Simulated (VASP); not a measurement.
# Ir (P6_3/mmc) in VASP: further runs, part 2 of 2

VASP 6.6.1. Earlier steps stand in the parts before.

## Step 6: Relaxation of cell and atoms, PBE

This run uses another cell than the first one, of 15.43 Å³/atom, 1.062 times its volume.

INCAR

```
SYSTEM = Ir
ALGO = Normal
EDIFF = 1E-6
EDIFFG = -0.04
ENCUT = 600
GGA = PE
IBRION = 2
ISIF = 3
ISMEAR = 0
LASPH = .TRUE.
LCHARG = .FALSE.
LREAL = .FALSE.
LWAVE = .FALSE.
NELM = 60
NSW = 90
PREC = Accurate
SIGMA = 0.1
```

KPOINTS

```
k-points
0
G
  6 6 2
  0 0 0
```

POSCAR

```
Ir
1.0
    2.9685882496      0.0000000000      0.0000000000
   -1.4842941248      2.5708728376      0.0000000000
    0.0000000000      0.0000000000      8.0851793791
Ir
4
Direct
    0.0000000000      0.0000000000      0.2500000000
    0.0000000000      0.0000000000      0.7500000000
    0.3333333333      0.6666666667      0.7500000000
    0.6666666667      0.3333333333      0.2500000000
```

Potentials or basis: VASP PAW PBE potentials, release 64 (Ir).

Run with:

```console
> cat potpaw_PBE.64/Ir/POTCAR > POTCAR
> mpirun -np 1 vasp_std > vasp.out
```

OUTCAR:

```text
SYSTEM = Ir
   EDIFF = 1E-6
   EDIFFG = -0.04
   ENCUT = 600
   GGA = PE
   IBRION = 2
   ISIF = 3
   ISMEAR = 0
   LASPH = .TRUE.
   LREAL = .FALSE.
   NELM = 60
   NSW = 90
   PREC = Accurate

 ion  position               nearest neighbor table
   1  0.000  0.000  0.250-   4 1.71   4 1.71   4 1.71
   2  0.000  0.000  0.750-   3 1.71   3 1.71   3 1.71
   3  0.333  0.667  0.750-   2 1.71   2 1.71   2 1.71
   4  0.667  0.333  0.250-   1 1.71   1 1.71   1 1.71

  LATTYP: Found a hexagonal cell.
 ALAT       =     2.9685882496
 C/A-ratio  =     2.7235772358

  Lattice vectors:

 A1 = (   2.9685882496,   0.0000000000,   0.0000000000)
 A2 = (  -1.4842941248,   2.5708728376,   0.0000000000)
 A3 = (   0.0000000000,   0.0000000000,   8.0851793791)

Analysis of symmetry for initial positions (statically):
=====================================================================
 Subroutine PRICEL returns:
 Original cell was already a primitive cell.

 Routine SETGRP: Setting up the symmetry group for a
 hexagonal supercell.

 Subroutine GETGRP returns: Found 24 space group operations
 (whereof 12 operations were pure point group operations)
 out of a pool of 24 trial point group operations.

The static configuration has the point symmetry D_3d.
 The point group associated with its full space group is D_6h.

Analysis of symmetry for dynamics (positions and initial velocities):
=====================================================================
 Subroutine PRICEL returns:
 Original cell was already a primitive cell.

 Routine SETGRP: Setting up the symmetry group for a
 hexagonal supercell.

 Subroutine GETGRP returns: Found 24 space group operations
 (whereof 12 operations were pure point group operations)
 out of a pool of 24 trial point group operations.

The dynamic configuration has the point symmetry D_3d.
[... 124 lines left out ...]
 conjugate gradient relaxation of ions
 non-spin polarized calculation
 Gauss-broadening in eV      SIGMA  =   0.10
  energy-cutoff  :      600.00
  volume of cell :       61.70
 maximum number of plane-waves:      2072
 NGX is ok and might be reduce to    24
   NGX = 11   NGY = 11   NGZ = 33

--------------------------------------- Ionic step        1  -------------------------------------------

 number of electron      35.9999999 magnetization

 Free energy of the ion-electron system (eV)
  ---------------------------------------------------
  ext. energy  EPLUGINS =         0.00000000
  ---------------------------------------------------
  free energy    TOTEN  =        37.94138957 eV

  energy without entropy =       37.97784688  energy(sigma->0) =       37.95961822

------------------------ aborting loop because EDIFF is reached ----------------------------------------

  FORCE on cell =-STRESS in cart. coord.  units (eV):
  Direction    XX          YY          ZZ          XY          YZ          ZX
  --------------------------------------------------------------------------------------
  -------------------------------------------------------------------------------------
  Total      244.3986725    244.3986725      0.7597097     -0.0000000      0.0000000      0.0000000
  in kB     6345.8412807   6345.8412811     19.7259542     -0.0000000      0.0000000      0.0000000
  external PRESSURE =    4237.1361720 kB  Pullay stress =       0.0000000 kB
[... 25 lines left out ...]
--------------------------------------- Ionic step        2  -------------------------------------------

 number of electron      36.0000069 magnetization

------------------------ aborting loop EDIFF was not reached (unconverged)  ----------------------------

  FORCE on cell =-STRESS in cart. coord.  units (eV):
  Direction    XX          YY          ZZ          XY          YZ          ZX
  --------------------------------------------------------------------------------------
  -------------------------------------------------------------------------------------
  Total     -324.5047231   -324.5047232    -61.4366533      0.0000000      0.0000000     -0.0000000
  in kB     -535.7741078   -535.7741079   -101.4350972      0.0000000      0.0000000     -0.0000000
  external PRESSURE =    -390.9944376 kB  Pullay stress =       0.0000000 kB
[... 1488 lines left out ...]
     21      18.6597      0.00000
     22      18.6597      0.00000

[... ionic steps 4 to 28 ...]

--------------------------------------- Ionic step       29  -------------------------------------------

 number of electron      36.0000009 magnetization

------------------------ aborting loop because EDIFF is reached ----------------------------------------
[... 71 lines left out ...]
--------------------------------------- Ionic step       31  -------------------------------------------

 number of electron      36.0000008 magnetization

 Free energy of the ion-electron system (eV)
  ---------------------------------------------------
  ext. energy  EPLUGINS =         0.00000000
  ---------------------------------------------------
  free energy    TOTEN  =       -29.89172715 eV

  energy without entropy =      -29.84001540  energy(sigma->0) =      -29.86587127

 E-fermi :   6.1160     XC(G=0): -11.9715

 val. band max:        6.1090229674   @ k =   0.1667   0.1667   0.0000
 cond. band min:       6.1335967918   @ k =   0.0000   0.0000   0.0000
 fundamental gap:      0.0245738244
 Fermi energy:         6.1160191650
[... 379 lines left out ...]
  FREE ENERGIE OF THE ION-ELECTRON SYSTEM (eV)
  ---------------------------------------------------
  free  energy   TOTEN  =       -29.8917271495 eV

  energy  without entropy=      -29.8400153990  energy(sigma->0) =      -29.86587127

 reached required accuracy - stopping structural energy minimisation
```

OSZICAR:

```text
N       E                     dE             d eps       ncg     rms          rms(c)
DAV:   1     0.545956225643E+03    0.54596E+03   -0.19314E+04   616   0.187E+03
DAV:   2     0.691558703496E+02   -0.47680E+03   -0.45998E+03   622   0.521E+02
DAV:   3     0.357766864311E+02   -0.33379E+02   -0.32648E+02   774   0.155E+02
[... 450 lines left out ...]
DAV:   2    -0.298919804028E+02    0.57902E-03   -0.27458E-03   872   0.601E-01    0.125E-01
DAV:   3    -0.298918542775E+02    0.12613E-03   -0.18386E-03   940   0.535E-01    0.908E-02
DAV:   4    -0.298917298754E+02    0.12440E-03   -0.51784E-04   940   0.260E-01    0.239E-02
DAV:   5    -0.298917276376E+02    0.22377E-05   -0.31865E-05   702   0.593E-02    0.740E-03
DAV:   6    -0.298917271495E+02    0.48814E-06   -0.13413E-06   332   0.106E-02
  31 F= -.29891727E+02 E0= -.29865871E+02  d E =-.327329E-03
```

Run time: 8.9 min. Hardware: 1 thread of Intel Xeon Platinum 8488C (Sapphire Rapids), shared host; peak memory 0.21 GiB.

Results:

```
Free energy                            : -29.8917 eV
Relaxed volume                         : 19.13 Å³/atom
Relaxed cell                           : a = 4.311 Å, b = 4.311 Å, c = 4.753 Å, α = 90.00°, β = 90.00°, γ = 120.00°
Space group after relaxing (to 0.05 Å) : P6_3/mmc (No. 194)
Energy gained by relaxing              : 16958.3 meV/atom
Ionic steps                            : 31
Pressure after relaxing                : 0.1 GPa
```

Stress tensor (GPa, compression positive):
```
0.06 0.00 0.00
0.00 0.06 0.00
0.00 0.00 0.28
```

The path:
```tsv
step	energy change (eV)	largest force (eV/Å)	pressure (GPa)	volume (Å³)
1	0.0000	0.0000	423.71	61.70
2	227.8108	0.0000	-39.10	970.40
3	-30.5333	0.0000	-31.85	321.25
4	-49.0750	0.0000	-16.98	231.10
5	-54.5859	0.0000	-16.40	190.58
6	-64.3525	0.0000	-2.01	117.26
7	-64.3245	0.0000	2.66	113.91
8	-64.3585	0.0000	-0.34	115.97
9	-64.3818	0.0000	-0.32	114.29
10	-64.4873	0.0000	-0.23	109.24
11	-64.9803	0.0000	-0.22	99.14
12	-66.9031	0.0000	7.94	78.87
13	20.1816	0.0000	768.32	38.13
14	-66.9748	0.0000	8.72	78.13
15	-67.0764	0.0000	26.03	70.34
16	-67.1566	0.0000	16.46	73.82
17	-67.1595	0.0000	18.60	72.97
18	-67.2767	0.0000	15.21	73.73
19	-67.5196	0.0000	6.39	76.04
20	-67.5984	0.0000	-7.05	80.77
21	-67.6242	0.0000	-3.45	79.29
22	-67.6245	0.0000	-2.96	79.11
23	-67.6448	0.0000	-2.78	78.90
24	-67.7025	0.0000	-2.14	78.28
25	-67.7999	0.0000	-0.31	76.99
26	-67.7044	0.0000	6.46	74.29
27	-67.8270	0.0000	0.99	76.29
28	-67.8296	0.0000	1.70	75.97
29	-67.8327	0.0000	0.15	76.50
30	-67.8328	0.0000	0.34	76.43
31	-67.8331	0.0000	0.13	76.52
```

Final structure:
```
Ir
1.0
     4.31145    0.00000    0.00000
    -2.15573    3.73383    0.00000
     0.00000    0.00000    4.75338
Ir
4
Direct
  0.00000 0.00000 0.25000
  0.00000 0.00000 0.75000
  0.33333 0.66667 0.75000
  0.66667 0.33333 0.25000
```

Levels at points of the mesh, in eV from the Fermi level:
| k point | band 16 | band 17 | band 18 | band 19 | band 20 | band 21 |
| --- | --- | --- | --- | --- | --- | --- |
| (0.00, 0.00, 0.00) | -1.24 | 0.02 | 0.02 | 0.41 | 0.64 | 0.65 |
| (0.50, 0.00, 0.00) | 0.19 | 0.44 | 0.49 | 0.54 | 1.12 | 1.45 |
| (0.00, 0.00, 0.50) | -1.83 | -0.81 | -0.81 | -0.42 | -0.42 | -0.42 |
| (0.50, 0.00, 0.50) | -0.22 | -0.18 | -0.18 | 0.08 | 0.08 | 0.41 |

Caveat: the k points lie up to 0.66 Å⁻¹ apart in the final cell; the volume moved by over 15 % at a fixed basis, so the end points are rough; the bands computed are all filled at some k points, so no gap is given; spin-orbit coupling is left out, which moves the levels of the heavy elements.

## Step 7: Summary

| task | cell | k mesh | cutoff (eV) | gap on the mesh (eV) | pressure (GPa) | relaxed volume (Å³/atom) |
| --- | --- | --- | --- | --- | --- | --- |
| relaxation of cell and atoms | relaxed from a = 2.746, b = 2.746, c = 8.898 Å, angles 90.0, 90.0, 120.0°, 4 atoms | 21 × 21 × 6 | 600 | - | 0.0 | 14.55 |
| single point | a = 4.311, b = 4.311, c = 4.759 Å, angles 90.0, 90.0, 120.0°, 4 atoms | 6 × 6 × 2 | 520 | none | 0.1 | - |
| single point | a = 2.969, b = 2.969, c = 8.085 Å, angles 90.0, 90.0, 120.0°, 4 atoms | 9 × 9 × 2 | 520 | none | 420.2 | - |
| single point | a = 4.276, b = 4.276, c = 4.876 Å, angles 90.0, 90.0, 120.0°, 4 atoms | 6 × 6 × 4 | 520 | none | -0.3 | - |
| relaxation of cell and atoms | relaxed from a = 2.969, b = 2.969, c = 8.085 Å, angles 90.0, 90.0, 120.0°, 4 atoms | 6 × 6 × 2 | 600 | - | 0.1 | 19.13 |

Alike in all rows: level PBE; potentials or basis VASP PAW PBE potentials, release 64 (Ir); no spin polarisation; smearing gaussian 0.1 eV.

Caveats: some runs use coarse meshes; spin-orbit coupling is left out, which moves the levels of the heavy elements; the bands computed are all filled at some k points, so no gap is given (some runs); the volume moved by over 15 % at a fixed basis, so the end points are rough (some runs).

Absolute energies hang on the potentials; compare differences alone.

Follow-up:

The output of some of the VASP runs behind these results holds a warning:

```
Your highest band is occupied at some k-points! Unless you are
performing a calculation for an insulator or semiconductor, without
unoccupied bands, you have included TOO FEW BANDS!! Please increase
the parameter NBANDS in file INCAR to ensure that the highest band
is unoccupied at all k-points. It is always recommended to include
a few unoccupied bands to accelerate the convergence of
molecular-dynamics runs (even for insulators or semiconductors),
since the presence of unoccupied bands improves wavefunction
prediction and helps to suppress 'band-crossings'.
```

With so few bands the highest one wasn't always empty. A run without an empty band can't tell whether further states should be occupied, and if they should, its results are off.

Each run in the table below was done again with the change shown and all else as before. The warning no longer appears. No other runs are compared here.

| run | change | quantity | first run | second run |
| --- | --- | --- | --- | --- |
| step 6: Ir, PBE, 6×6×2 mesh | NBANDS default → 31 | relaxed volume per atom (Å³) | 19.13 | 19.15 |
| Ir, PBE, 21×21×6 mesh; its input isn't in this part, but step 7 uses its results | NBANDS default → 31 | relaxed volume per atom (Å³) | 14.55 | 14.55 |

The values in the table hardly move, which could only be known by checking.

All runs used VASP 6.6.1, the later ones in a build with local bug fixes. The second runs took 11 min each on one core of an Intel Xeon, on a shared host.
